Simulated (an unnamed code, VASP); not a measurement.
# SnGe in two plane-wave programs, part 2 of 2

Aim: how closely do two programs agree when they are given the same cell, functional and k mesh? The cell is taken from a series of runs on this material, whose earlier steps may have relaxed, scaled, displaced or heated it; both programs get it as it stands.

VASP 6.6.1 and the unnamed code.

So far: Starting point; VASP: zone-centre phonons, PBEsol, pair 1.

**3. The unnamed code: zone-centre phonons, PBEsol, pair 1**

Level of this step: the unnamed code beside VASP: Kohn-Sham DFT, plane waves, PBEsol (unnamed code).

The unnamed code runs on its PAW soft_1 files.

The same cell, functional, mesh and smearing now go to the unnamed code, which takes its cutoff from its data sets.

The input, input.yaml:

```yaml
crystal:
  lattice:
    - [4.2565479371, 0.0, 0.0]
    - [-2.1282739686, 3.686278646, 0.0]
    - [0.0, 0.0, 25.3]
  atoms:
    - { symbol: Ge, position: [0.3333333333, 0.6666666667, 0.4104187493] }
    - { symbol: Sn, position: [0.6666666667, 0.3333333333, 0.3800950847] }
  periodic: [true, true, false]
kpoints:
  mp_grid: { grid: [9, 9, 1] }
hamiltonian:
  xc: pbesol
  pseudopotentials: { kind: paw, paw: { folder: soft_1 }, xc_functional: pbe }
scf:
  occupations: { method: gaussian, width: 0.01 }
output:
  eigenvalues: true
phonons:
  method: dfpt
```

Launch:

```sh
$ dft run input.yaml --threads 4 --pin off --max-ram 16384MiB --backend cpu --events-out ev --progress --plain --runs-dir out
```

Numbers of over 12 decimals in the logs are rounded to 6 here.

Output:

```text
Engine: dft, aarch64-unknown-linux-gnu
Pseudopotentials: kind: paw
Pseudopotential: Ge, paw, valence charge 14, recommended cutoff 420 eV (normal), soft_1/Ge.paw
Pseudopotential: Sn, paw, valence charge 14, recommended cutoff 420 eV (normal), soft_1/Sn.paw
Functional definition: PBEsol
  exchange = pbesol_x
  correlation = pbesol_c
Crystal: 2 atoms, lattice volume = 396.978 Å³
Basis set: ecut = 420 eV, 7723 PW (Γ), exchange–correlation on 60×60×360 points (8 copies of the dense FFT grid, shifted against one another)
Bands: 18, of which v1, the nominal top of the filled ones, is band 14 counted from 1 (13 counted from 0)
Symmetry: 6 space group operations
k-points: 25 of 81 (irreducible under 2 space group operations, time reversal used)
Non-local potential: Ge, projectors of the file, l = 0: 2, l = 1: 2, l = 2: 3, l = 3: 1
Non-local potential: Sn, projectors of the file, l = 0: 2, l = 1: 2, l = 2: 2, l = 3: 1
PAW form: soft (Blöchl's): semilocal exchange-correlation on the pseudo side does not see the compensation charge
PAW frozen core: Ge, regenerated for the run's functional, and the local potential with it (the file was generated under x = pbe(κ = 0.804, μ = 0.219515), c = pbe(β = 0.066725))
PAW frozen core: Sn, regenerated for the run's functional, and the local potential with it (the file was generated under x = pbe(κ = 0.804, μ = 0.219515), c = pbe(β = 0.066725))
PAW one-centre angular grid: Ge, 590 points (default); XC on 64 Gauss nodes
PAW one-centre angular grid: Sn, 590 points (default); XC on 64 Gauss nodes
Initial density: superposition of atomic densities (neutral atoms: chi_scale 0, normalization atom)
Initial wavefunctions: pseudopotential atomic-orbital guess
Functional: x = pbesol(κ = 0.804, μ = 0.123457), c = pbesol(β = 0.046)
iter 1 solved again at ethr=2.86e-3 eV; its pass at ethr=3.10e-3 eV (dr2=8.02e-1 eV) is discarded
SCF iter   1: F=—  HF=-10202.394643 eV  |F-HF|=—  |Δ(HF+E_count)|=         —  Δρ=1.06e-2  dr2=8.13e-1  ethr=2.86e-3  ⟨swp⟩=1.0  Hψ=4039  notcnv=0
preconditioner: auto → Resta (q_TF=auto, 1.754 Å⁻¹)  ε∞=1.4  [insulator: Δε(μ)=0.525 eV  Ē_g=8.209 eV  σ=0.010 eV  W_gap=1.00  n_scr=32 (ndim 8)  ℏωp=5.3 eV  f_vac=0.780  D(μ)=0.00/eV (n_scr^D=0)  ε∞_Penn≈1.4  vacuum switching on, ρ_ref=4.9e-3 e/Å³]
SCF iter   2: F=—  HF=-10202.236530 eV  |F-HF|=—  |Δ(HF+E_count)|=   1.58e-1  Δρ=5.53e-3  dr2=3.74e-1  ethr=2.86e-3  ⟨swp⟩=4.6  Hψ=1095  notcnv=0
preconditioner: auto → LDOS  [insulator: Δε(μ)=0.031 eV  Ē_g=7.962 eV  σ=0.010 eV  W_gap=0.97  n_scr=32 (ndim 8)  ℏωp=5.3 eV  f_vac=0.787  D(μ)=0.51/eV (n_scr^D=2)  ε∞_Penn≈1.4  β→1.0]
SCF iter   3: F=—  HF=-10202.178564 eV  |F-HF|=—  |Δ(HF+E_count)|=   5.80e-2  Δρ=2.06e-3  dr2=6.58e-2  ethr=1.34e-3  ⟨swp⟩=4.4  Hψ=1134  notcnv=0  defer=1
SCF iter   4: F=—  HF=-10202.171222 eV  |F-HF|=—  |Δ(HF+E_count)|=   7.34e-3  Δρ=6.32e-4  dr2=4.32e-3  ethr=2.35e-4  ⟨swp⟩=3.9  Hψ=820  notcnv=0
SCF iter   5: F=—  HF=-10202.170528 eV  |F-HF|=—  |Δ(HF+E_count)|=   6.93e-4  Δρ=1.57e-4  dr2=2.43e-4  ethr=1.54e-5  ⟨swp⟩=4.7  Hψ=1170  notcnv=0
SCF iter   6: F=—  HF=-10202.170528 eV  |F-HF|=—  |Δ(HF+E_count)|=   8.47e-7  Δρ=5.80e-5  dr2=1.48e-5  ethr=8.69e-7  ⟨swp⟩=2.9  Hψ=953  notcnv=0
SCF iter   7: F=—  HF=-10202.170526 eV  |F-HF|=—  |Δ(HF+E_count)|=   2.10e-6  Δρ=8.23e-6  dr2=3.07e-7  ethr=5.30e-8  ⟨swp⟩=3.0  Hψ=980  notcnv=0
SCF iter   8: F=—  HF=-10202.170473 eV  |F-HF|=—  |Δ(HF+E_count)|=   5.29e-5  Δρ=2.02e-6  dr2=1.74e-8  ethr=1.10e-9  ⟨swp⟩=3.2  Hψ=993  notcnv=0
SCF iter   9: F=—  HF=-10202.170473 eV  |F-HF|=—  |Δ(HF+E_count)|=   2.55e-8  Δρ=5.51e-7  dr2=7.60e-10  ethr=6.20e-11  ⟨swp⟩=3.6  Hψ=976  notcnv=0
SCF iter  10: F=—  HF=-10202.170473 eV  |F-HF|=—  |Δ(HF+E_count)|=   3.47e-9  Δρ=1.04e-7  dr2=5.64e-11  ethr=2.71e-12  ⟨swp⟩=2.9  Hψ=794  notcnv=0
SCF iter  11: F=-10202.170473 eV  HF=-10202.170473 eV  |F-HF|=6.18e-11  |Δ(HF+E_count)|=  2.47e-10  Δρ=2.17e-8  dr2=2.45e-12  ethr=1.00e-12  ⟨swp⟩=11.8  Hψ=3063  notcnv=0
SCF 1 converged in 11 iterations: F = -10202.170473 eV  dr2 = 2.45e-12
  greatest PAW one-centre occupation: 0.998 electrons in one spin orbital (limit 2), on the Ge atom at site 0 (counted from 0), in its partial waves of l = 2
DFPT response loops at Γ: preconditioner auto → none (the input reference at scf.mixing.eps_inf says where Resta's filter doesn't serve); β = 0.50; Broyden in place of MSR1
SCF converged after 11 iterations
Free energy (F): -10202.170473 eV
Harris-Foulkes:  -10202.170473 eV  (|F-HF|=6.18e-11)
Internal energy: -10202.170473 eV  (E = F + TS)
E sigma→0 (E₀):  -10202.170473 eV
Fermi energy:    -4.411701 eV
--- Per-component energies (eV) ---
  E_band       = -613.670838
  E_kinetic    = 259.957784
  E_local      = -28737.102357  (includes V_loc(G=0)·N_el)
  E_nonlocal   = 364.393431
  E_hartree    = 14127.007462
  E_xc         = -194.673179
  E_vxc        = -143.898595  (∫ρ·V_xc dr)
  E_paw        = -6265.921701  (= ΣΔE_a)
  E_vpaw       = -611.036375  (= ΣTr[D̂ρ^β])
  E_aug_tail   = 0.000310  (compensation charges beyond the density's cutoff)
  E_ewald      = 10242.965000
  E_core_change = 1.202777  (= ΣΔE_core)
  E_smearing   = -0.000000  (= −TS)
  E_closure    = 0.000000  (closes the sum)
  Σ components = -10202.170473   (vs F -10202.170473, Δ=0.00e0)
--- Band table (eV; the first three rows and the last of 25) ---
  k-point 0: bands = [... 10 lower, -14.8992, -7.7462, -4.6214, -4.6214, -3.7963, -2.2003, -0.6377, -0.6377]
  k-point 1: bands = [... 10 lower, -14.7743, -7.8477, -5.7648, -4.8818, -2.7411, -2.1296, -0.7593, -0.1826]
  k-point 2: bands = [... 10 lower, -14.4057, -8.6047, -6.3518, -5.3943, -2.5869, -2.1405, -0.1940, 0.3271]
  k-point 24: bands = [... 10 lower, -13.4835, -10.3127, -6.9636, -5.6657, -3.1226, -0.4396 (-0.4396°), -0.1621, 0.5778]
  ° read free of the cell's end (the report's vacuum.weakly_bound_levels)
--- Phonons (Γ-DFPT): 4 representative perturbations + reference, on 25 of 81 k-points (Σ response iterations 14) ---
  k mesh reduced under 2 symmetry operations, with k and −k counted as one. Each operation leaves every solved perturbation unchanged. A smaller set is not used because it would not reduce the number of displacements times k-points to solve
  ASR residual: 1.116e-4 → 0.000e0 eV/Å²; symmetrization residual: 4.272e-5 eV/Å²
  ASR residual per site (eV/Å²): 7.02e-6 1.12e-4
  Γ frequencies (cm⁻¹): 0.00 0.00 0.00 145.01 242.12 242.12
  non-analytic LO–TO correction: not included (Born effective charges unavailable; polar crystals: no LO–TO splitting at Γ)
```

Elapsed: 26 s, on 4 threads of Arm Neoverse V1, shared host; peak memory 1.2 GiB.

**4. Side by side**

Known differences besides the potentials themselves: the unnamed code cuts the interaction across the vacuum, VASP repeats the sheet with a dipole correction (LDIPOL); the cutoff is 420 eV in the unnamed code and 500 eV in VASP; the unnamed code makes its cores anew for this functional, VASP keeps those of its PBE data sets. Total energies have different zeros and are not compared.

The two programs side by side:

| quantity | unnamed code | VASP | difference |
| --- | --- | --- | --- |
| frequency 1 of the sorted lists (cm⁻¹) | 0.0 | -56.7 | +56.7 |

That frequency is where the two lists differ most. Here are all the zone-centre modes by rising frequency (cm⁻¹; imaginary ones negative). Three are rigid translations and should lie at zero:

| program | modes |
| --- | --- |
| unnamed code | 0.0, 0.0, 0.0, 145.0, 242.1, 242.1 |
| VASP | -56.7, -0.4, -0.4, 141.6, 241.0, 241.0 |

Not compared: the zone-centre modes one by one (VASP has an acoustic mode far from zero). Where the cell holds vacuum, a pressure given here is an average over it and none of the material.

**5. VASP: zone-centre phonons, PBEsol, pair 2**

Second derivatives magnify differences that forces hide, and they need a tight electronic threshold.

The input, INCAR:

```
SYSTEM = SnGe
PREC = Accurate
ENCUT = 500
EDIFF = 1E-08
NELM = 120
ISMEAR = 0
SIGMA = 0.01
LREAL = .FALSE.
ALGO = Normal
GGA = PS
NBANDS = 20
LORBIT = 11
LWAVE = .FALSE.
LCHARG = .FALSE.
ISIF = 2
LDIPOL = .TRUE.
IDIPOL = 3
DIPOL = 0.5 0.5 0.395
LVHAR = .TRUE.
IBRION = 8
LASPH = .TRUE.
GGA_COMPAT = .FALSE.
EFERMI = MIDGAP
NELMDL = -8
KPAR = 2
```

The input, POSCAR:

```
SnGe
1.0
    4.2135525034      0.0000000000      0.0000000000
   -2.1067762517      3.7235137838      0.0000000000
    0.0000000000      0.0000000000     25.3000000000
Ge Sn
1 1
Direct
    0.3344281517      0.6688563034      0.4104237104
    0.6655718483      0.3311436966      0.3800901236
```

The input, KPOINTS:

```
Automatic mesh
0
Gamma
9 9 1
0 0 0
```

The projector-augmented-wave data sets are Ge_d and Sn_d (PBE family, release 64).

Launch:

```sh
$ mpirun -np 2 vasp_std
```

Output:

```text
[banner, memory and clock lines left out]
running    2 mpi-ranks, on    1 nodes
[...]
[... a notice as in an earlier step ...]

 LDA part: xc-table for (Slater+PW92), standard interpolation
 POSCAR, INCAR and KPOINTS ok, starting setup
[...]
entering main loop
       N       E                     dE             d eps       ncg     rms          rms(c)
DAV:   1     0.165540839085E+03    0.16554E+03   -0.13198E+04  1200   0.120E+03
DAV:   2     0.868155393037E+01   -0.15686E+03   -0.15364E+03  1156   0.264E+02
DAV:   3    -0.771477313587E+01   -0.16396E+02   -0.16360E+02  1420   0.110E+02
DAV:   4    -0.824563773675E+01   -0.53086E+00   -0.53030E+00  1192   0.240E+01
[...]
DAV:  26    -0.800805094805E+01   -0.48470E-07    0.34264E-10   888   0.148E-04    0.887E-06
DAV:  27    -0.800805097459E+01   -0.26538E-07    0.40525E-10   972   0.107E-04    0.391E-06
DAV:  28    -0.800805097983E+01   -0.52414E-08    0.70979E-10   884   0.596E-05
   1 F= -.80080510E+01 E0= -.80080510E+01  d E =-.606820E-58
[...]
RMM:  20    -0.219837890367E+00    0.21813E-07   -0.22654E-08  2131   0.192E-05    0.131E-05
RMM:  21    -0.219837924230E+00   -0.33863E-07   -0.15678E-08  1845   0.132E-05    0.599E-06
RMM:  22    -0.219837929130E+00   -0.48998E-08   -0.11206E-08  2024   0.983E-06    0.679E-06
 first order change of Fermi-energy  -0.96635E-01
 force on displaced ion       2 direction 2 :   0.000  -9.636  -0.088
 Linear response progress:
  Degree of freedom:   6/  6
       N       E                     dE             d eps       ncg     rms          rms(c)
RMM:   1    -0.226336888483E+00   -0.22634E+00    0.95695E-01  1179   0.112E+01
RMM:   2    -0.232813356266E+00   -0.64765E-02   -0.39762E-02  1892   0.187E+00    0.239E-01
RMM:   3    -0.224835677391E+00    0.79777E-02   -0.13120E-02  1791   0.908E-01    0.573E-02
RMM:   4    -0.224657805540E+00    0.17787E-03   -0.22063E-03  1874   0.487E-01    0.445E-02
[...]
RMM:  23    -0.225531753952E+00   -0.37777E-07   -0.71420E-11  1945   0.148E-05    0.541E-07
RMM:  24    -0.225531764036E+00   -0.10084E-07   -0.43124E-11  1866   0.104E-05    0.301E-07
RMM:  25    -0.225531767304E+00   -0.32678E-08   -0.61116E-11  1948   0.807E-06    0.316E-07
 first order change of Fermi-energy   0.84386E-01
 force on displaced ion       2 direction 3 :  -0.000  -0.066  -6.191
 Linear response finished
```

From OUTCAR (step 5):

```text
  Total        0.7924038      0.2751661     -0.0250080      0.0000000     -0.0006276      0.0000000
  in kB        3.1984180      1.1106662     -0.1009410      0.0000000     -0.0025331      0.0000000
  external PRESSURE =       1.4027144 kB  Pullay stress =       0.0000000 kB

 POSITION                                       TOTAL-FORCE (eV/Angst)
 -----------------------------------------------------------------------------------
      0.00000      2.49050     10.38372         0.000000     -0.000909     -0.000501
      2.10678      1.23302      9.61628        -0.000000      0.000909      0.000501
 -----------------------------------------------------------------------------------
    total drift:                               -0.000001      0.000726     -0.000259

[... 2 further parts left out ...]
```

**6. The unnamed code: zone-centre phonons, PBEsol, pair 2**

The same cell, functional, mesh and smearing now go to the unnamed code, which takes its cutoff from its data sets.

The cell is taken from a series of runs on this material, whose earlier steps may have relaxed, scaled, displaced or heated it; both programs get it as it stands.

input.yaml, the sections that differ from step 3:

```yaml
crystal:
  lattice:
    - [4.2135525034, 0.0, 0.0]
    - [-2.1067762517, 3.7235137838, 0.0]
    - [0.0, 0.0, 25.3]
  atoms:
    - { symbol: Ge, position: [0.3344281517, 0.6688563034, 0.4104237104] }
    - { symbol: Sn, position: [0.6655718483, 0.3311436966, 0.3800901236] }
  periodic: [true, true, false]
# kpoints, hamiltonian, scf, output, phonons: as in step 3
```

Launch:

```sh
$ dft run input.yaml --threads 4 --pin off --max-ram 16384MiB --backend cpu --events-out ev --progress --plain --runs-dir out
```

Output:

```text
zone centre: on kpoints.mp_grid the ground state, and the responses unless they are solved on pairs of k-points, stand on 25 of the mesh's 81 k-points, reduced under 2 symmetry operations, with k and −k counted as one. Each operation leaves every solved displacement unchanged or reverses it
[...]
Crystal: 2 atoms, lattice volume = 396.937 Å³
[...]
k-point 2: bands = [... 10 lower, -14.4154, -8.6525, -6.3739, -5.2857, -2.5037, -2.1210, -0.2439, 0.3144]
  k-point 24: bands = [... 10 lower, -13.4551, -10.3099, -6.9843, -5.6511, -3.1180, -0.5729, -0.2313, 0.5574]
[...]
ASR residual: 1.654e-4 → 0.000e0 eV/Å²; symmetrization residual: 1.469e-5 eV/Å²
  ASR residual per site (eV/Å²): 9.10e-5 1.65e-4
  Γ frequencies (cm⁻¹): 0.00 0.00 0.00 145.04 241.67 242.69
[...]
[key lines of the parts left out:]
SCF converged after 13 iterations
Free energy (F): -10202.167828 eV
Fermi energy:    -4.411211 eV
```

It took 33 s on 4 threads of Arm Neoverse V1, shared host; peak memory 1.2 GiB.

**7. Differences**

The two programs side by side:

| quantity | unnamed code | VASP | difference |
| --- | --- | --- | --- |
| frequency 1 of the sorted lists (cm⁻¹) | 0.0 | -56.6 | +56.6 |

That frequency is where the two lists differ most. Here are all the zone-centre modes by rising frequency (cm⁻¹; imaginary ones negative). Three are rigid translations and should lie at zero:

```csv
program,modes
unnamed code,"0.0, 0.0, 0.0, 145.0, 241.7, 242.7"
VASP,"-56.6, -0.4, 0.0, 141.7, 241.2, 241.7"
```

Not compared: the zone-centre modes one by one (VASP has an acoustic mode far from zero). Where the cell holds vacuum, a pressure given here is an average over it and none of the material.

**8. Results**

```yaml
difference_in_frequency_1_of_the_sorted_lists_zone_centre_phonons_pbesol_pair_1: 57 cm⁻¹
difference_in_frequency_1_of_the_sorted_lists_zone_centre_phonons_pbesol_pair_2: 57 cm⁻¹
```

What this shows: The difference in frequency 1 of the sorted lists is 57 cm⁻¹ (zone-centre phonons, PBEsol, pair 1). What causes the difference of the zone-centre phonons, PBEsol, pair 1 pair stays open here. What causes the difference of the zone-centre phonons, PBEsol, pair 2 pair stays open here. How closely two codes agree says nothing of how well the functional describes the real material.

**Rerun: the dipole correction in a response run**

The input of VASP's phonon run in step 5 combines linear response (IBRION = 8) with the dipole correction (LDIPOL). VASP doesn't warn of that, but in this version the combination can spoil the modes that move atoms along the normal. The modes show it: a free slab can be moved in any direction at no cost, so three of them must be zero, yet only two lie within 10 cm⁻¹ of zero.

The rerun leaves the dipole correction out. Changes to INCAR:

```diff
-LDIPOL = .TRUE.
-IDIPOL = 3
-DIPOL = 0.5 0.5 0.395
-LVHAR = .TRUE.
-KPAR = 2
+KPAR = 8
```

KPAR shares the k points among the ranks. The runs of the test:

| run | LDIPOL |
| --- | --- |
| first run | on |
| rerun | off |
| finite displacements | on |

The modes in cm⁻¹, with imaginary ones negative and each column sorted, so that a row need not be the same vibration throughout:

| no. | first run | rerun | finite displacements | unnamed code, unchanged |
| --- | --- | --- | --- | --- |
| 1 | -56.6 | -0.4 | -0.3 | 0.0 |
| 2 | -0.4 | -0.1 | -0.1 | 0.0 |
| 3 | 0.0 | -0.1 | -0.1 | 0.0 |
| 4 | 141.7 | 144.4 | 144.7 | 145.0 |
| 5 | 241.2 | 241.2 | 241.2 | 241.7 |
| 6 | 241.7 | 241.8 | 241.9 | 242.7 |

Finite displacements (IBRION = 6) are an independent check, and do work with the dipole correction. Row by row, the rerun and that check differ by at most 0.3 cm⁻¹. The first run was on 2 MPI ranks of Intel Xeon Platinum 8259CL at 2.50GHz (Skylake/Cascade Lake), shared host. The new runs used another build of VASP 6.6.1, on 8 MPI ranks of AMD EPYC (Zen 3) in a virtual machine, shared host.

Other runs of this study shared this setting, and were rerun too (modes are numbered from the lowest):

| run | quantity | first | rerun |
| --- | --- | --- | --- |
| PBEsol phonon run, first cell vector 4.257 Å | mode 1 (cm⁻¹) | -56.7 | -0.4 |
|  | mode 4 (cm⁻¹) | 141.6 | 144.3 |

Row by row, the first run and the rerun differ most at no. 1 (-56.6 against -0.4 cm⁻¹). Row by row, the rerun and the unnamed code differ by at most 1.0 cm⁻¹. The new values replace the first ones. The other numbers above are still those of the first settings.

[Lines on the potential files, build, host, timing and source positions are cut from VASP's logs without a mark.]

[Logs are printed without paths, hosts, clocks, repeated set-up lines and the standing remarks that a program may print on its own settings, such as how far it seeks lower states.]

[Hosts, paths, dates, database ids (printed as entryN), source tags and the programs' standing remarks are cut or masked in the printed files.]

[VASP runs that did not converge can be left out without a line of their own.]
